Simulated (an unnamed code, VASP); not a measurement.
**SnTeS: VASP beside the unnamed code**

Aim: how closely do two programs agree when they are given the same cell, functional and k mesh? The cell is taken from a series of runs on this material, whose earlier steps may have relaxed, scaled, displaced or heated it; both programs get it as it stands.

Calculated with the unnamed code; plane waves, with VASP 6.6.1 beside it; PBE.

### 1. Set-up

The cell holds 3 atoms: 1 Sn, 1 S and 1 Te. Its edges and angles: a = 3.895 Å, b = 3.895 Å, c = 30.000 Å, α = 90.0°, β = 90.0°, γ = 120.0°. Vacuum lies along c.

### 2. VASP: zone-centre phonons, PBE, pair 1

Second derivatives magnify differences that forces hide, and they need a tight electronic threshold.

Lines of VASP's logs that name or quote its potential files are left out.

Input file INCAR:

```
SYSTEM = SnTeS
PREC = Accurate
ENCUT = 500
EDIFF = 1E-08
NELM = 120
ISMEAR = 1
SIGMA = 0.2
LREAL = .FALSE.
ALGO = Normal
GGA = PE
NBANDS = 19
LORBIT = 11
LWAVE = .FALSE.
LCHARG = .FALSE.
ISIF = 2
LDIPOL = .TRUE.
IDIPOL = 3
DIPOL = 0.5 0.5 0.332
LVHAR = .TRUE.
IBRION = 8
LASPH = .TRUE.
GGA_COMPAT = .FALSE.
NELMDL = -8
KPAR = 2
```

Input file POSCAR:

```
SnTeS
1.0
    3.8950912418      0.0000000000      0.0000000000
   -1.9475456209      3.3732479654      0.0000000000
    0.0000000000      0.0000000000     30.0000000000
Sn S Te
1 1 1
Direct
    0.0000000000      0.0000000000      0.3374835648
    0.3333333333      0.6666666667      0.3848550529
    0.6666666667      0.3333333333      0.2743280489
```

Input file KPOINTS:

```
Automatic mesh
0
Gamma
12 12 1
0 0 0
```

The projector-augmented-wave data sets are Sn_d, S and Te (PBE family, release 64).

The run is started by

```console
$ mpirun -np 2 vasp_std
```

Numbers of over 12 decimals in the logs are rounded to 6 here.

The log of the run:

```text
[banner, memory and clock lines left out]
running    2 mpi-ranks, on    1 nodes
 distrk:  each k-point on    1 cores,    2 groups
 distr:  one band on    1 cores,    1 groups

 POSCAR found type information on POSCAR SnS Te
 POSCAR found :  3 types and       3 ions
 LDA part: xc-table for (Slater+PW92), standard interpolation
 POSCAR, INCAR and KPOINTS ok, starting setup
 FFT: planning ... GRIDC
 FFT: planning ... GRID_SOFT
 FFT: planning ... GRID
 WAVECAR not read
 entering main loop
       N       E                     dE             d eps       ncg     rms          rms(c)
DAV:   1     0.168856119267E+03    0.16886E+03   -0.10088E+04   874   0.979E+02
DAV:   2     0.830981295177E+01   -0.16055E+03   -0.15711E+03   950   0.212E+02
DAV:   3    -0.112774325430E+02   -0.19587E+02   -0.19477E+02   938   0.842E+01
DAV:   4    -0.118519868034E+02   -0.57455E+00   -0.57320E+00  1026   0.173E+01
DAV:   5    -0.118673256941E+02   -0.15339E-01   -0.15338E-01  1116   0.268E+00
DAV:   6    -0.118674602773E+02   -0.13458E-03   -0.13458E-03  1051   0.232E-01
DAV:   7    -0.118674672994E+02   -0.70221E-05   -0.70222E-05  1116   0.465E-02
DAV:   8    -0.118674673946E+02   -0.95175E-07   -0.95331E-07  1059   0.563E-03    0.724E+00
DAV:   9    -0.115526120548E+02    0.31486E+00   -0.14875E+00   961   0.822E+00    0.474E+00
DAV:  10    -0.115719719615E+02   -0.19360E-01   -0.98018E-01   854   0.489E+00    0.185E+00
DAV:  11    -0.115358326247E+02    0.36139E-01   -0.44050E-01   854   0.275E+00    0.487E-01
DAV:  12    -0.115332957000E+02    0.25369E-02   -0.27090E-02   896   0.109E+00    0.391E-01
DAV:  13    -0.115335130612E+02   -0.21736E-03   -0.57062E-03   991   0.358E-01    0.264E-01
DAV:  14    -0.115333791217E+02    0.13394E-03   -0.36880E-03   945   0.279E-01    0.142E-01
[...]
DAV:  27    -0.115334971078E+02   -0.15828E-05   -0.30199E-08   717   0.386E-04    0.725E-04
DAV:  28    -0.115334976913E+02   -0.58354E-06   -0.87955E-09   821   0.457E-04    0.468E-04
DAV:  29    -0.115334979915E+02   -0.30017E-06   -0.31298E-09   732   0.225E-04    0.254E-04
DAV:  30    -0.115334980360E+02   -0.44457E-07   -0.20455E-10   809   0.138E-04    0.251E-04
DAV:  31    -0.115334981833E+02   -0.14736E-06   -0.10303E-09   648   0.128E-04    0.150E-04
DAV:  32    -0.115334982246E+02   -0.41234E-07    0.17412E-10   798   0.839E-05    0.124E-04
DAV:  33    -0.115334982445E+02   -0.19892E-07    0.27180E-10   730   0.439E-05    0.605E-05
DAV:  34    -0.115334982518E+02   -0.72928E-08    0.31669E-10   689   0.392E-05
   1 F= -.11533498E+02 E0= -.11533248E+02  d E =-.752052E-03
 Linear response reoptimize wavefunctions to high precision
DAV:   1    -0.115334982553E+02   -0.35670E-08    0.36817E-10   771   0.190E-05
DAV:   2    -0.115334982553E+02    0.20009E-10    0.39700E-10   560   0.641E-06
 Linear response DOF=           6
 Linear response progress:
  Degree of freedom:   1/  6
       N       E                     dE             d eps       ncg     rms          rms(c)
RMM:   1    -0.208887217009E+00   -0.20889E+00    0.67768E-01  3309   0.130E+01
RMM:   2    -0.214403695597E+00   -0.55165E-02   -0.14811E-02  5124   0.916E-01    0.891E-02
RMM:   3    -0.214310654838E+00    0.93041E-04   -0.12712E-03  5631   0.250E-01    0.484E-02
RMM:   4    -0.214056759287E+00    0.25390E-03   -0.14667E-04  5690   0.821E-02    0.207E-02
RMM:   5    -0.213944241956E+00    0.11252E-03   -0.15762E-05  5657   0.335E-02    0.563E-03
RMM:   6    -0.213950304298E+00   -0.60623E-05   -0.46427E-06  6310   0.127E-02    0.254E-03
RMM:   7    -0.213957801782E+00   -0.74975E-05   -0.26368E-07  6236   0.497E-03    0.575E-04
RMM:   8    -0.213960059838E+00   -0.22581E-05    0.21612E-07  6348   0.212E-03    0.137E-04
RMM:   9    -0.213961034715E+00   -0.97488E-06   -0.25464E-07  6409   0.934E-04    0.442E-05
[...]
RMM:   6    -0.229508287118E+00   -0.36552E-06   -0.17506E-04  1582   0.702E-02    0.701E-02
RMM:   7    -0.229462452811E+00    0.45834E-04   -0.42199E-05  1564   0.307E-02    0.485E-02
RMM:   8    -0.229370167609E+00    0.92285E-04   -0.59850E-05  1469   0.342E-02    0.279E-02
RMM:   9    -0.229394958267E+00   -0.24791E-04   -0.13591E-05  1543   0.152E-02    0.211E-02
RMM:  10    -0.229423150659E+00   -0.28192E-04   -0.41073E-06  1527   0.758E-03    0.121E-02
RMM:  11    -0.229516252404E+00   -0.93102E-04   -0.21914E-05  1500   0.151E-02    0.117E-02
RMM:  12    -0.229518881547E+00   -0.26291E-05   -0.83865E-07  1491   0.503E-03    0.109E-02
RMM:  13    -0.229514958871E+00    0.39227E-05   -0.20991E-06  1436   0.426E-03    0.493E-03
RMM:  14    -0.229508000916E+00    0.69580E-05   -0.10220E-06  1529   0.285E-03    0.115E-03
RMM:  15    -0.229511437636E+00   -0.34367E-05   -0.12998E-06  1491   0.214E-03    0.902E-04
RMM:  16    -0.229511174992E+00    0.26264E-06    0.63732E-07  1532   0.103E-03    0.137E-03
RMM:  17    -0.229513469144E+00   -0.22942E-05   -0.21513E-07  1420   0.856E-04    0.195E-04
RMM:  18    -0.229514241437E+00   -0.77229E-06    0.86277E-08  1557   0.653E-04    0.689E-04
RMM:  19    -0.229510331815E+00    0.39096E-05   -0.53714E-08  1416   0.552E-04    0.180E-04
[...]
RMM:  23    -0.229509050246E+00    0.13866E-06   -0.91769E-09  1529   0.615E-05    0.991E-06
RMM:  24    -0.229509023063E+00    0.27183E-07   -0.67809E-09  1529   0.349E-05    0.116E-05
[...]
RMM:   7    -0.102629119604E+00   -0.12440E-04   -0.27322E-07  5564   0.197E-03    0.277E-04
RMM:   8    -0.102628324330E+00    0.79527E-06    0.86075E-08  6257   0.578E-04    0.105E-04
RMM:   9    -0.102627683576E+00    0.64075E-06    0.79144E-07  6033   0.189E-04    0.492E-05
RMM:  10    -0.102627835206E+00   -0.15163E-06   -0.36812E-07  5679   0.105E-04    0.228E-05
RMM:  11    -0.102628058569E+00   -0.22336E-06    0.75760E-08  6202   0.441E-05    0.143E-05
RMM:  12    -0.102628042575E+00    0.15994E-07    0.17255E-07  5997   0.231E-05    0.356E-06
RMM:  13    -0.102628040146E+00    0.24289E-08   -0.20059E-08  6200   0.119E-05    0.789E-07
 first order change of Fermi-energy   0.70471E-04
 force on displaced ion       2 direction 1 :  -2.412  -0.000  -0.000
 Linear response progress:
  Degree of freedom:   4/  6
       N       E                     dE             d eps       ncg     rms          rms(c)
RMM:   1    -0.145846004870E+00   -0.14585E+00   -0.26901E-02  1600   0.207E+00
RMM:   2    -0.130382698234E+00    0.15463E-01   -0.11167E-02  1436   0.511E-01    0.214E-01
RMM:   3    -0.129231698620E+00    0.11510E-02   -0.51723E-03  1354   0.291E-01    0.176E-01
RMM:   4    -0.127740789641E+00    0.14909E-02   -0.81676E-04  1293   0.148E-01    0.614E-02
RMM:   5    -0.127834270957E+00   -0.93481E-04   -0.14399E-04  1383   0.598E-02    0.215E-02
RMM:   6    -0.127921402976E+00   -0.87132E-04   -0.99423E-06  1480   0.187E-02    0.129E-02
RMM:   7    -0.128042794626E+00   -0.12139E-03   -0.10276E-05  1460   0.126E-02    0.242E-03
RMM:   8    -0.128052552753E+00   -0.97581E-05   -0.87748E-07  1531   0.372E-03    0.190E-03
RMM:   9    -0.128093766357E+00   -0.41214E-04   -0.12679E-06  1325   0.330E-03    0.117E-03
RMM:  10    -0.128116635607E+00   -0.22869E-04   -0.82222E-07  1445   0.203E-03    0.708E-04
RMM:  11    -0.128133058275E+00   -0.16423E-04   -0.11106E-06  1318   0.197E-03    0.257E-04
RMM:  12    -0.128132802194E+00    0.25608E-06   -0.16995E-07  1470   0.815E-04    0.167E-04
RMM:  13    -0.128135667644E+00   -0.28654E-05   -0.12716E-06  1406   0.916E-04    0.912E-05
RMM:  14    -0.128134538680E+00    0.11290E-05   -0.41598E-07  1431   0.397E-04    0.108E-04
[...]
RMM:  18    -0.128131939686E+00    0.17330E-06   -0.86803E-10  1435   0.548E-05    0.805E-06
RMM:  19    -0.128131884079E+00    0.55607E-07   -0.78006E-10  1511   0.301E-05    0.240E-06
RMM:  20    -0.128131925119E+00   -0.41040E-07    0.10478E-08  1510   0.206E-05    0.108E-06
RMM:  21    -0.128131973529E+00   -0.48410E-07   -0.12604E-09  1408   0.155E-05    0.130E-06
RMM:  22    -0.128132094180E+00   -0.12065E-06   -0.49716E-09  1492   0.160E-05    0.132E-06
RMM:  23    -0.128132127365E+00   -0.33185E-07   -0.18435E-09  1241   0.133E-05    0.786E-07
RMM:  24    -0.128132162264E+00   -0.34899E-07   -0.47456E-09  1285   0.135E-05    0.355E-07
RMM:  25    -0.128132166758E+00   -0.44941E-08   -0.10837E-08  1099   0.129E-05    0.118E-07
 first order change of Fermi-energy  -0.11580E+01
 force on displaced ion       2 direction 3 :   0.000  -0.000  -8.989
 Linear response progress:
  Degree of freedom:   5/  6
       N       E                     dE             d eps       ncg     rms          rms(c)
RMM:   1    -0.424786914781E-01   -0.42479E-01    0.24198E-02  6345   0.870E-01
RMM:   2    -0.423053275017E-01    0.17336E-03   -0.17756E-03  5000   0.223E-01    0.570E-02
RMM:   3    -0.424163888025E-01   -0.11106E-03   -0.11879E-04  5554   0.660E-02    0.357E-02
RMM:   4    -0.425444177296E-01   -0.12803E-03   -0.19530E-05  5570   0.291E-02    0.762E-03
RMM:   5    -0.425699333862E-01   -0.25516E-04   -0.12991E-06  6079   0.817E-03    0.261E-03
RMM:   6    -0.425684319923E-01    0.15014E-05   -0.28654E-07  5570   0.313E-03    0.366E-04
RMM:   7    -0.425694573826E-01   -0.10254E-05   -0.17090E-07  5994   0.859E-04    0.223E-04
RMM:   8    -0.425699302273E-01   -0.47284E-06    0.13784E-07  5753   0.308E-04    0.533E-05
RMM:   9    -0.425699929604E-01   -0.62733E-07    0.11589E-07  6199   0.108E-04    0.200E-05
RMM:  10    -0.425699651788E-01    0.27782E-07    0.38347E-08  5974   0.371E-05    0.775E-06
RMM:  11    -0.425699649135E-01    0.26531E-09   -0.33523E-09  5987   0.176E-05    0.238E-06
 first order change of Fermi-energy  -0.32917E-04
 force on displaced ion       3 direction 1 :  -1.797  -0.000   0.000
 Linear response progress:
  Degree of freedom:   6/  6
       N       E                     dE             d eps       ncg     rms          rms(c)
RMM:   1    -0.810421254581E-01   -0.81042E-01    0.47662E-02  1554   0.148E+00
RMM:   2    -0.724986405353E-01    0.85435E-02   -0.86639E-03  1463   0.451E-01    0.208E-01
RMM:   3    -0.725245306750E-01   -0.25890E-04   -0.57481E-03  1429   0.309E-01    0.187E-01
RMM:   4    -0.702727591687E-01    0.22518E-02   -0.79039E-04  1289   0.134E-01    0.618E-02
RMM:   5    -0.702890629041E-01   -0.16304E-04   -0.17175E-04  1417   0.598E-02    0.262E-02
RMM:   6    -0.703497141765E-01   -0.60651E-04   -0.10032E-05  1507   0.180E-02    0.160E-02
RMM:   7    -0.704546423405E-01   -0.10493E-03   -0.92351E-06  1382   0.127E-02    0.337E-03
RMM:   8    -0.704735665851E-01   -0.18924E-04   -0.17746E-06  1544   0.538E-03    0.213E-03
RMM:   9    -0.705255518670E-01   -0.51985E-04   -0.13246E-06  1424   0.370E-03    0.123E-03
RMM:  10    -0.705380439681E-01   -0.12492E-04   -0.45589E-07  1373   0.169E-03    0.770E-04
RMM:  11    -0.705564331737E-01   -0.18389E-04   -0.81948E-07  1391   0.197E-03    0.304E-04
RMM:  12    -0.705603333776E-01   -0.39002E-05    0.85014E-07  1398   0.796E-04    0.214E-04
RMM:  13    -0.705618211757E-01   -0.14878E-05    0.30480E-07  1502   0.102E-03    0.122E-04
RMM:  14    -0.705613146825E-01    0.50649E-06   -0.98659E-07  1494   0.239E-04    0.894E-05
RMM:  15    -0.705596576748E-01    0.16570E-05   -0.11136E-07  1435   0.423E-04    0.382E-05
RMM:  16    -0.705593388639E-01    0.31881E-06    0.17345E-07  1419   0.120E-04    0.346E-05
RMM:  17    -0.705584149655E-01    0.92390E-06    0.63957E-08  1433   0.134E-04    0.122E-05
RMM:  18    -0.705581554882E-01    0.25948E-06    0.11728E-07  1496   0.562E-05    0.122E-05
RMM:  19    -0.705579646532E-01    0.19083E-06   -0.19429E-08  1462   0.376E-05    0.429E-06
RMM:  20    -0.705579742790E-01   -0.96258E-08   -0.80163E-09  1549   0.140E-05    0.241E-06
 first order change of Fermi-energy  -0.12068E+01
 force on displaced ion       3 direction 3 :   0.000  -0.000  -5.749
 Linear response finished
```

Parts of OUTCAR (step 2):

```text
ion  position               nearest neighbor table
   1  0.000  0.000  0.337-   2 2.66   2 2.66   2 2.66   3 2.94   3 2.94   3 2.94
   2  0.333  0.667  0.385-   1 2.66   1 2.66   1 2.66
   3  0.667  0.333  0.274-   1 2.94   1 2.94   1 2.94

  LATTYP: Found a hexagonal cell.
 ALAT       =     3.8950912418
 C/A-ratio  =     7.7020018628

 Subroutine GETGRP returns: Found  6 space group operations
 (whereof  6 operations were pure point group operations)

The static configuration has the point symmetry C_3v.

 Found     19 irreducible k-points:

   k-points           NKPTS =     19   k-points in BZ     NKDIM =     19   number of bands    NBANDS=     19

   dimension x,y,z NGX =    28 NGY =   28 NGZ =  224
   dimension x,y,z NGXF=    56 NGYF=   56 NGZF=  448

   ENCUT  =  500.0 eV  36.75 Ry    6.06 a.u.   7.10  7.10 54.70*2*pi/ulx,y,z

   NELECT =      26.0000    total number of electrons

 k-points in reciprocal lattice and weights: Automatic mesh
   0.00000000  0.00000000  0.00000000       0.007
   0.08333333 -0.00000000  0.00000000       0.042
   0.16666667  0.00000000  0.00000000       0.042
   0.25000000  0.00000000  0.00000000       0.042
   0.33333333  0.00000000  0.00000000       0.042
   0.41666667 -0.00000000  0.00000000       0.042
   0.50000000  0.00000000  0.00000000       0.021
   0.08333333  0.08333333  0.00000000       0.042
   0.16666667  0.08333333  0.00000000       0.083
[...]
0.33333333  0.25000000  0.00000000       0.083
   0.33333333  0.33333333  0.00000000       0.014

 dipolmoment           0.000000      0.000000      0.049482 electrons x Angstroem

 average (electrostatic) potential at core
       1-110.3376       2 -94.4928       3 -97.0007

  Total       -0.0276420     -0.0276420      0.0010670     -0.0000000      0.0000000      0.0000000
  in kB       -0.1123552     -0.1123552      0.0043369     -0.0000000      0.0000000      0.0000000
  external PRESSURE =      -0.0734578 kB  Pullay stress =       0.0000000 kB

  energy-cutoff  :      500.00
  volume of cell :      394.17
      direct lattice vectors                 reciprocal lattice vectors
     3.895091242  0.000000000  0.000000000     0.256733395  0.148225095  0.000000000
    -1.947545621  3.373247965  0.000000000     0.000000000  0.296450190  0.000000000
     0.000000000  0.000000000 30.000000000     0.000000000  0.000000000  0.033333333

 POSITION                                       TOTAL-FORCE (eV/Angst)
 -----------------------------------------------------------------------------------
      0.00000      0.00000     10.12451        -0.000000     -0.000000      0.003846
     -0.00000      2.24883     11.54565         0.000000      0.000000      0.003300
      1.94755      1.12442      8.22984        -0.000000     -0.000000     -0.007146
 -----------------------------------------------------------------------------------
    total drift:                                0.000000     -0.000000     -0.001753

 Eigenvectors and eigenvalues of the dynamical matrix
 ----------------------------------------------------

   1 f  =    8.853259 THz    55.626665 2PiTHz  295.312921 cm-1    36.614119 meV
             X         Y         Z           dx          dy          dz
      0.000000  0.000000 10.124507     0.000000   -0.000000   -0.358718
     -0.000000  2.248832 11.545652     0.000000   -0.000000    0.932353
      1.947546  1.124416  8.229841    -0.000000    0.000000    0.045167

   2 f  =    4.726061 THz    29.694719 2PiTHz  157.644438 cm-1    19.545411 meV
             X         Y         Z           dx          dy          dz
      0.000000  0.000000 10.124507    -0.448707    0.000001   -0.000000
     -0.000000  2.248832 11.545652     0.893507   -0.000003    0.000000
      1.947546  1.124416  8.229841    -0.017525    0.000000   -0.000000

   3 f  =    4.726061 THz    29.694719 2PiTHz  157.644438 cm-1    19.545411 meV
             X         Y         Z           dx          dy          dz
      0.000000  0.000000 10.124507     0.000001    0.448707    0.000000
     -0.000000  2.248832 11.545652    -0.000003   -0.893507   -0.000000
      1.947546  1.124416  8.229841     0.000000    0.017525   -0.000000

   4 f  =    3.778905 THz    23.743559 2PiTHz  126.050693 cm-1    15.628287 meV
             X         Y         Z           dx          dy          dz
      0.000000  0.000000 10.124507     0.000000   -0.000000    0.409977
     -0.000000  2.248832 11.545652     0.000000   -0.000000    0.200838
      1.947546  1.124416  8.229841    -0.000000    0.000000   -0.889710

   5 f  =    2.530285 THz    15.898248 2PiTHz   84.401214 cm-1    10.464412 meV
             X         Y         Z           dx          dy          dz
      0.000000  0.000000 10.124507     0.613958    0.000003    0.000000
     -0.000000  2.248832 11.545652     0.293952    0.000001    0.000000
      1.947546  1.124416  8.229841    -0.732563   -0.000003    0.000000

   6 f  =    2.530285 THz    15.898248 2PiTHz   84.401214 cm-1    10.464412 meV
             X         Y         Z           dx          dy          dz
      0.000000  0.000000 10.124507     0.000003   -0.613958   -0.000000
     -0.000000  2.248832 11.545652     0.000001   -0.293952   -0.000000
      1.947546  1.124416  8.229841    -0.000003    0.732563    0.000000

   7 f/i=    0.014218 THz     0.089332 2PiTHz    0.474250 cm-1     0.058799 meV
             X         Y         Z           dx          dy          dz
      0.000000  0.000000 10.124507    -0.107518   -0.640436    0.000000
     -0.000000  2.248832 11.545652    -0.056204   -0.334780    0.000000
      1.947546  1.124416  8.229841    -0.112663   -0.671082    0.000000

   8 f/i=    0.014218 THz     0.089332 2PiTHz    0.474250 cm-1     0.058799 meV
             X         Y         Z           dx          dy          dz
      0.000000  0.000000 10.124507     0.640436   -0.107518   -0.000000
     -0.000000  2.248832 11.545652     0.334780   -0.056204   -0.000000
      1.947546  1.124416  8.229841     0.671082   -0.112663   -0.000000

   9 f/i=    1.481360 THz     9.307660 2PiTHz   49.412852 cm-1     6.126410 meV
             X         Y         Z           dx          dy          dz
      0.000000  0.000000 10.124507    -0.000000    0.000000   -0.838594
     -0.000000  2.248832 11.545652    -0.000000    0.000000   -0.300637
      1.947546  1.124416  8.229841    -0.000000    0.000000   -0.454287

 ELASTIC MODULI CONTR FROM IONIC RELAXATION (kBar)
 Direction    XX          YY          ZZ          XY          YZ          ZX
 --------------------------------------------------------------------------------
 XX         -60.5752    -40.2471    -71.9853      0.0000     10.4098     -0.0000
 YY         -40.2471    -60.5752    -71.9853      0.0000    -10.4098     -0.0000
 ZZ         -71.9853    -71.9853   -133.4438      0.0000      0.0000     -0.0000
 XY           0.0000      0.0000      0.0000    -10.1641     -0.0000     20.0429
 YZ          10.4098    -10.4098      0.0000     -0.0000    -27.4582      0.0000
 ZX          -0.0000     -0.0000     -0.0000     20.0429      0.0000    -78.5785
 --------------------------------------------------------------------------------

 vacuum level on the upper side and lower side of the slab         2.651         1.969
```

Energies printed during the response cycles are not total energies of the cell.

### Correction: the dipole correction in a response run

The input of VASP's phonon run in step 2 combines linear response (IBRION = 8) with the dipole correction (LDIPOL). VASP doesn't warn of that, but in this version the combination can spoil the modes that move atoms along the normal. The modes show it: a free slab can be moved in any direction at no cost, so three of them must be zero, yet only two lie within 10 cm⁻¹ of zero.

The rerun leaves the dipole correction out. Changes to INCAR:

```diff
-LDIPOL = .TRUE.
-IDIPOL = 3
-DIPOL = 0.5 0.5 0.332
-LVHAR = .TRUE.
-KPAR = 2
+KPAR = 8
```

KPAR shares the k points among the ranks. Before and after:

| run | LDIPOL |
| --- | --- |
| first run | on |
| rerun | off |
| finite displacements | on |

The modes in cm⁻¹, with imaginary ones negative and each column sorted, so that a row need not be the same vibration throughout:

| no. | first run | rerun | finite displacements |
| --- | --- | --- | --- |
| 1 | -49.4 | -0.5 | -0.3 |
| 2 | -0.5 | -0.5 | -0.3 |
| 3 | -0.5 | 0.0 | -0.1 |
| 4 | 84.4 | 84.4 | 84.2 |
| 5 | 84.4 | 84.4 | 84.2 |
| 6 | 126.1 | 136.5 | 136.6 |
| 7 | 157.6 | 157.6 | 157.6 |
| 8 | 157.6 | 157.6 | 157.6 |
| 9 | 295.3 | 285.0 | 285.3 |

Finite displacements (IBRION = 6) are an independent check, and do work with the dipole correction. Row by row, the rerun and that check differ by at most 0.4 cm⁻¹. The first run was on 2 MPI ranks of Intel Xeon Platinum 8259CL at 2.50GHz (Skylake/Cascade Lake), shared host. The new runs used another build of VASP 6.6.1, on 8 MPI ranks of AMD EPYC (Zen 4) in a virtual machine, shared host.

Row by row, the first run and the rerun differ most at no. 1 (-49.4 against -0.5 cm⁻¹), no. 6 (126.1 against 136.5 cm⁻¹) and no. 9 (295.3 against 285.0 cm⁻¹). The new values replace the first ones. The other numbers above are still those of the first settings.

[end of part 1 of 2]

[Lines on the potential files, build, host, timing and source positions are cut from VASP's logs without a mark.]

[Logs are printed without paths, hosts, clocks, repeated set-up lines and the standing remarks that a program may print on its own settings, such as how far it seeks lower states.]

[Hosts, paths, dates, database ids (printed as entryN), source tags and the programs' standing remarks are cut or masked in the printed files.]

[VASP runs that did not converge can be left out without a line of their own.]
